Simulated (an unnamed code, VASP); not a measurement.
# Cross-check of Ba2CeSnO6 between VASP and the unnamed code, part 2 of 2

One calculation is typed for both programs; each brings its own data sets. How far apart do they land? The cell is taken from a series of runs on this material, whose earlier steps may have relaxed, scaled, displaced or heated it; both programs get it as it stands.

VASP 6.6.1 and the unnamed code.

So far: The structure; VASP: G0W0 gap, PBE, DFT+U.

In doubt: one-shot GW on d or f shells is unsure, so the values of those runs are not to be relied on.

## 3. The unnamed code: G0W0 gap, PBE, DFT+U

Level of this step: the unnamed code beside VASP: G0W0 on Kohn-Sham DFT, plane waves, PBE, DFT+U (unnamed code).

The unnamed code runs on its PAW soft_1 files.

The same cell, functional and mesh now go to the unnamed code, which takes its cutoff from its data sets.

input.yaml

```yaml
crystal:
  lattice:
    - [0.0, 4.32948904, 4.32948904]
    - [4.32948904, 0.0, 4.32948904]
    - [4.32948904, 4.32948904, 0.0]
  atoms:
    - { symbol: Ba, position: [0.25, 0.25, 0.25] }
    - { symbol: Ba, position: [0.75, 0.75, 0.75] }
    - { symbol: Ce, position: [0.0, 0.0, 0.0] }
    - { symbol: Sn, position: [0.5, 0.5, 0.5] }
    - { symbol: O, position: [0.74212518, 0.25787482, 0.25787482] }
    - { symbol: O, position: [0.25787482, 0.74212518, 0.74212518] }
    - { symbol: O, position: [0.25787482, 0.74212518, 0.25787482] }
    - { symbol: O, position: [0.74212518, 0.25787482, 0.74212518] }
    - { symbol: O, position: [0.25787482, 0.25787482, 0.74212518] }
    - { symbol: O, position: [0.74212518, 0.74212518, 0.25787482] }
kpoints:
  mp_grid: { grid: [2, 2, 2] }
hamiltonian:
  xc: pbe
  hubbard:
    projectors: ortho-atomic
    sites: [{ species: Ce, l: f, u_eff: 4.0 }]
  pseudopotentials: { kind: paw, paw: { folder: soft_1 } }
scf:
  occupations: { method: fixed }
gw:
  n_empty_bands: 677
  ecut_chi: 150.0
  qp_bands: [v3, c3]
  qp_kpoints: band_edges
  screening: { model: contour_deformation }
```

Launch:

```console
$ dft run input.yaml --threads 2 --pin off --max-ram 92160MiB --backend cuda --events-out ev --progress --plain --runs-dir out --devices 1 --max-vram 13GiB
```

Numbers of over 12 decimals in the logs are rounded to 6 here.

The log of the run:

```text
GPUs: using 1 of 1 available (devices: 1).
Engine: dft, x86_64-unknown-linux-gnu
Pseudopotentials: kind: paw
Pseudopotential: Ba, paw, valence charge 10, recommended cutoff 420 eV (normal), soft_1/Ba.paw
Pseudopotential: Ce, paw, valence charge 12, recommended cutoff 420 eV (normal), soft_1/Ce.paw
Pseudopotential: Sn, paw, valence charge 14, recommended cutoff 420 eV (normal), soft_1/Sn.paw
Pseudopotential: O, paw, valence charge 6, recommended cutoff 420 eV (normal), soft_1/O.paw
Functional definition: PBE
  parameter kappa = 0.804
  parameter beta = 0.066725
  exchange = pbe_x(kappa = kappa, mu = beta*pi^2/3)
  correlation = pbe_c(beta = beta)
device memory: the entry about to start is reckoned to put 2.5 GiB on a device that reports 40.2 GiB free (of which the cap on the GPU budget leaves the run 13.0 GiB)
GPU FFT provider: cuFFT
GPU libraries: cuBLAS 13.8.2, cuFFT 12.4.0, cuSOLVER 12.3.4
Crystal: 10 atoms, lattice volume = 162.308 Å³
Basis set: ecut = 420 eV, 3143 PW (Γ)
Bands: 51, of which v1, the nominal top of the filled ones, is band 41 counted from 1 (40 counted from 0)
Symmetry: 48 space group operations
Space group: Fm-3m (ITA 225), of the structure as read, at distance tolerance 5.5e-5 Å
k-points: 3 of 8
Non-local potential: Ba, projectors of the file, l = 0: 3, l = 1: 2, l = 2: 2, l = 3: 2
Non-local potential: Ce, projectors of the file, l = 0: 3, l = 1: 2, l = 2: 2, l = 3: 3
Non-local potential: Sn, projectors of the file, l = 0: 2, l = 1: 2, l = 2: 2, l = 3: 1
Non-local potential: O, projectors of the file, l = 0: 2, l = 1: 2, l = 2: 1
PAW form: soft (Blöchl's): semilocal exchange-correlation on the pseudo side does not see the compensation charge
PAW one-centre angular grid: Ba, 194 points (default); XC on 64 Gauss nodes
PAW one-centre angular grid: Ce, 590 points (default); XC on 64 Gauss nodes
PAW one-centre angular grid: Sn, 590 points (default); XC on 64 Gauss nodes
PAW one-centre angular grid: O, 110 points (default); XC on 64 Gauss nodes
Initial density: superposition of atomic densities (chi_scale 0.1, normalization cell, long waves of neutral atoms under a Hubbard term (reshape's long-wave potential 0.01 eV rms, cloud 2.81 Å wide))
Initial wavefunctions: pseudopotential atomic-orbital guess
GPU buffer pool allocated for 91125 grid points (all kernels)
GPU transforms: local potential and band sums: pruned to the plane-wave sphere, on 45×45×45
Functional: x = pbe(κ = 0.804, μ = 0.219515), c = pbe(β = 0.066725)
SCF iter   1: F=—  HF=-27916.757062 eV  |F-HF|=—  |Δ(HF+E_count)|=         —  Δρ=6.11e-2  dr2=1.10e1  ethr=3.10e-3  ⟨swp⟩=4.0  Hψ=548  notcnv=0  defer=14
preconditioner: auto → Resta (q_TF=auto, 2.435 Å⁻¹)  ε∞=5.4  [insulator: Δε(μ)=2.144 eV  Ē_g=12.073 eV  n_scr=50 (ndim 8)  ℏωp=25.4 eV  f_vac=0.000  ε∞_Penn≈5.4]
SCF iter   2: F=—  HF=-27915.011874 eV  |F-HF|=—  |Δ(HF+E_count)|=    1.75e0  Δρ=3.90e-2  dr2=2.88e0  ethr=3.10e-3  ⟨swp⟩=2.3  Hψ=256  notcnv=0  defer=9
SCF iter   3: F=—  HF=-27914.545180 eV  |F-HF|=—  |Δ(HF+E_count)|=   4.67e-1  Δρ=2.62e-2  dr2=1.98e0  ethr=3.10e-3  ⟨swp⟩=4.0  Hψ=326  notcnv=0  defer=11
SCF iter   4: F=—  HF=-27914.306877 eV  |F-HF|=—  |Δ(HF+E_count)|=   2.38e-1  Δρ=7.14e-3  dr2=1.04e-1  ethr=2.41e-3  ⟨swp⟩=2.3  Hψ=256  notcnv=0  defer=9
SCF iter   5: F=—  HF=-27914.302565 eV  |F-HF|=—  |Δ(HF+E_count)|=   4.31e-3  Δρ=2.99e-3  dr2=1.38e-2  ethr=1.26e-4  ⟨swp⟩=3.3  Hψ=264  notcnv=0  defer=10
SCF iter   6: F=—  HF=-27914.308986 eV  |F-HF|=—  |Δ(HF+E_count)|=   6.42e-3  Δρ=1.17e-3  dr2=2.63e-3  ethr=1.68e-5  ⟨swp⟩=3.0  Hψ=261  notcnv=0  defer=22
SCF iter   7: F=—  HF=-27914.309056 eV  |F-HF|=—  |Δ(HF+E_count)|=   7.00e-5  Δρ=1.31e-4  dr2=3.55e-5  ethr=3.21e-6  ⟨swp⟩=2.7  Hψ=283  notcnv=0  defer=17
SCF iter   8: F=—  HF=-27914.309092 eV  |F-HF|=—  |Δ(HF+E_count)|=   3.58e-5  Δρ=1.08e-4  dr2=2.63e-5  ethr=4.33e-8  ⟨swp⟩=2.0  Hψ=207  notcnv=0  defer=12
SCF iter   9: F=—  HF=-27914.309090 eV  |F-HF|=—  |Δ(HF+E_count)|=   2.42e-6  Δρ=1.33e-5  dr2=4.95e-7  ethr=3.21e-8  ⟨swp⟩=2.0  Hψ=252  notcnv=0  defer=20
SCF iter  10: F=-27914.309090 eV  HF=-27914.309090 eV  |F-HF|=1.92e-9  |Δ(HF+E_count)|=   2.84e-8  Δρ=2.22e-6  dr2=9.36e-9  ethr=1.22e-10  ⟨swp⟩=13.0  Hψ=622  notcnv=0
SCF 1 converged in 10 iterations: F = -27914.309090 eV  dr2 = 9.36e-9
  greatest PAW one-centre occupation: 0.996 electrons in one spin orbital (limit 2), on the Sn atom at site 3 (counted from 0), in its partial waves of l = 2
device memory: the entry about to start is reckoned to put 3.1 GiB on a device that reports 40.1 GiB free (of which the cap on the GPU budget leaves the run 13.0 GiB)
NSCF: frozen V_eff on 3 k-points
the band table was solved once the SCF had ended and its energy, with any forces and stress, was formed, with the checks that follow a solve (456 applications of the Hamiltonian). They found nothing against the state; the energy, forces and stress were not computed again (output.eigenvalues in the input reference)
device memory: the entry about to start is reckoned to put 4.0 GiB on a device that reports 40.1 GiB free (of which the cap on the GPU budget leaves the run 13.0 GiB)
NSCF: frozen V_eff on 3 k-points
G₀W₀ screening: q 1/3
[... further progress lines ...]
device memory: the entry about to start is reckoned to put 1.1 GiB on a device that reports 40.0 GiB free (of which the cap on the GPU budget leaves the run 13.0 GiB)
NSCF: frozen V_eff on 1 k-points
device memory: the entry about to start is reckoned to put 1.1 GiB on a device that reports 40.0 GiB free (of which the cap on the GPU budget leaves the run 13.0 GiB)
NSCF: frozen V_eff on 1 k-points
SCF converged after 10 iterations
Free energy (F): -27914.309090 eV
Harris-Foulkes:  -27914.309090 eV  (|F-HF|=1.92e-9)
Internal energy: -27914.309090 eV  (E = F + TS)
E sigma→0 (E₀):  -27914.309090 eV
Fermi energy:    8.998071 eV
--- Per-component energies (eV) ---
  E_band       = -99.395064
  E_kinetic    = 1743.090343
  E_local      = -4195.913542  (includes V_loc(G=0)·N_el)
  E_nonlocal   = 735.090722
  E_hartree    = 1714.847961
  E_xc         = -1104.813868
  E_vxc        = -1065.084992  (∫ρ·V_xc dr)
  E_hubbard    = 1.596369  (on-site DFT+U / exact-exchange correction)
  E_vhub       = 1.443171  (the Hubbard potential's part of the band-sum identity)
  E_paw        = -21308.146312  (= ΣΔE_a)
  E_vpaw       = -747.723096  (= ΣTr[D̂ρ^β])
  E_aug_tail   = 0.004922  (compensation charges beyond the density's cutoff)
  E_ewald      = -5500.065685
  E_smearing   = -0.000000  (= −TS)
  E_closure    = 0.000000  (closes the sum)
  Σ components = -27914.309090   (vs F -27914.309090, Δ=0.00e0)
--- Band table (eV) ---
  k-point 0: bands = [... 37 lower, 8.3094, 8.9981, 8.9981, 8.9981, 11.7910, 11.8718, 11.8718, 11.8718, ... 6 higher]
  k-point 1: bands = [... 37 lower, 8.4827, 8.4895, 8.7773, 8.7773, 11.5860, 11.7895, 11.8336, 11.8336, ... 6 higher]
  k-point 2: bands = [... 37 lower, 8.1984, 8.4062, 8.4062, 8.9547, 11.7662, 11.7913, 11.8036, 11.8036, ... 6 higher]
Occupation matrices written to <dir>
--- G₀W₀: contour deformation, 6 samples at zero and on the imaginary axis and 1 off it, 8 q-points, 677 empty bands' worth ---
  eigenvalues of the whole cell's RPA ε∞ on this k-mesh (on a slab, of 1 + 4πα/V) = 4.8040, 4.8040, 4.8040; static W/v taken at q = 0 is 0.208162
  bands read: the sum over 718 bands ends inside a degenerate multiplet in 2 slots, whose members it reads at an even weight; the widest, k=0: bands 717 to 719 (counted from 1) at 2/3 each
  gw.qp_kpoints: band_edges: 3 of 3 stored k-points solved, in 1 pass; an edge of the gap read off the rows below is read off those points alone
  `?` marks the rows in doubt; gw_qp.tsv's column doubts and the gw_qp event give each row's grounds
    ik  band        ε_KS         Σx   Σc(E_QP)       V_xc       Z   E_QP_lin       E_QP  E_QP is
     0    39      8.9981   -25.6227     4.7340   -20.2828  0.7258     8.3852     8.3922  root
     0    40      8.9981   -25.6227     4.7340   -20.2828  0.7258     8.3852     8.3922  root
     0    41      8.9981   -25.6227     4.7340   -20.2828  0.7258     8.3852     8.3922  root
     0    42     11.7910   -22.9702   -11.9311   -36.1403  0.5685    13.1327    13.0300  root ?
     0    43     11.8718   -23.6609   -11.6513   -36.6418  0.5684    13.3219    13.2014  root ?
     0    44     11.8718   -23.6609   -11.6513   -36.6418  0.5684    13.3219    13.2014  root ?
     1    39      8.4895   -25.1113     4.5385   -19.9251  0.7189     7.8329     7.8419  root
     1    40      8.7773   -26.5523     3.8248   -22.2716  0.7335     8.3181     8.3215  root
     1    41      8.7773   -26.5523     3.8248   -22.2716  0.7335     8.3181     8.3215  root
     1    42     11.5860   -24.1730   -10.4590   -36.1084  0.5964    13.1861    13.0623  root ?
     1    43     11.7895   -22.9192   -11.8988   -36.0545  0.5692    13.1280    13.0260  root ?
     1    44     11.8336   -23.5680   -11.6646   -36.5725  0.5706    13.2940    13.1735  root ?
     2    39      8.4062   -25.3085     4.3810   -20.3085  0.7257     7.7793     7.7872  root
     2    40      8.4062   -25.3085     4.3810   -20.3085  0.7257     7.7793     7.7872  root
     2    41      8.9547   -25.4572     4.7032   -20.1396  0.7260     8.3330     8.3403  root
     2    42     11.7662   -24.2151   -10.8494   -36.5073  0.5838    13.3400    13.2089  root ?
     2    43     11.7913   -22.9272   -11.9033   -36.0665  0.5691    13.1293    13.0272  root ?
     2    44     11.8036   -23.7837   -11.4134   -36.5660  0.5748    13.2954    13.1725  root ?
```

Wall time 11 s (1 × NVIDIA H100 80GB HBM3 (shared by up to 6 runs) with 2 threads of AMD EPYC 7R13 (Zen 3), shared host); peak memory 1.5 GiB.

Reading the cycles: dr2 is the Hartree energy of the density residual (eV), the measure of convergence; HF is the Harris–Foulkes estimate of the energy, which meets the free energy F at convergence.

## 4. Differences

Known differences besides the potentials themselves: U acts on the PAW sphere in VASP and on atomic orbitals in the unnamed code, so only states and trends compare; fixed occupations in the unnamed code, narrow Gaussian smearing in VASP; the cutoff is 420 eV in the unnamed code and 440 eV in VASP; the unnamed code integrates over frequency by contour deformation, VASP on a grid of NOMEGA points; the unnamed code's G0W0 levels solve the quasiparticle equation, VASP's are linearised. Total energies have different zeros and are not compared.

Compared:

```tsv
quantity	unnamed code	VASP	difference
G0W0 gap on the mesh (eV)	4.63	4.86	-0.23
Kohn-Sham gap under it (eV)	2.59	2.78	-0.19
```

## 5. What came out

```json
{"difference in G0W0 gap on the mesh (G0W0 gap, PBE, DFT+U)": "-0.23 eV"}
```

The difference in G0W0 gap on the mesh is -0.23 eV (G0W0 gap, PBE, DFT+U). Part of the difference in the G0W0 gap can come from VASP's linearised levels. How closely two codes agree says nothing of how well the functional describes the real material.

[Lines on the potential files, build, host, timing and source positions are cut from VASP's logs without a mark.]

[Logs are printed without paths, hosts, clocks, repeated set-up lines and the standing remarks that a program may print on its own settings, such as how far it seeks lower states.]

[Hosts, paths, dates, database ids (printed as entryN), source tags and the programs' standing remarks are cut or masked in the printed files.]
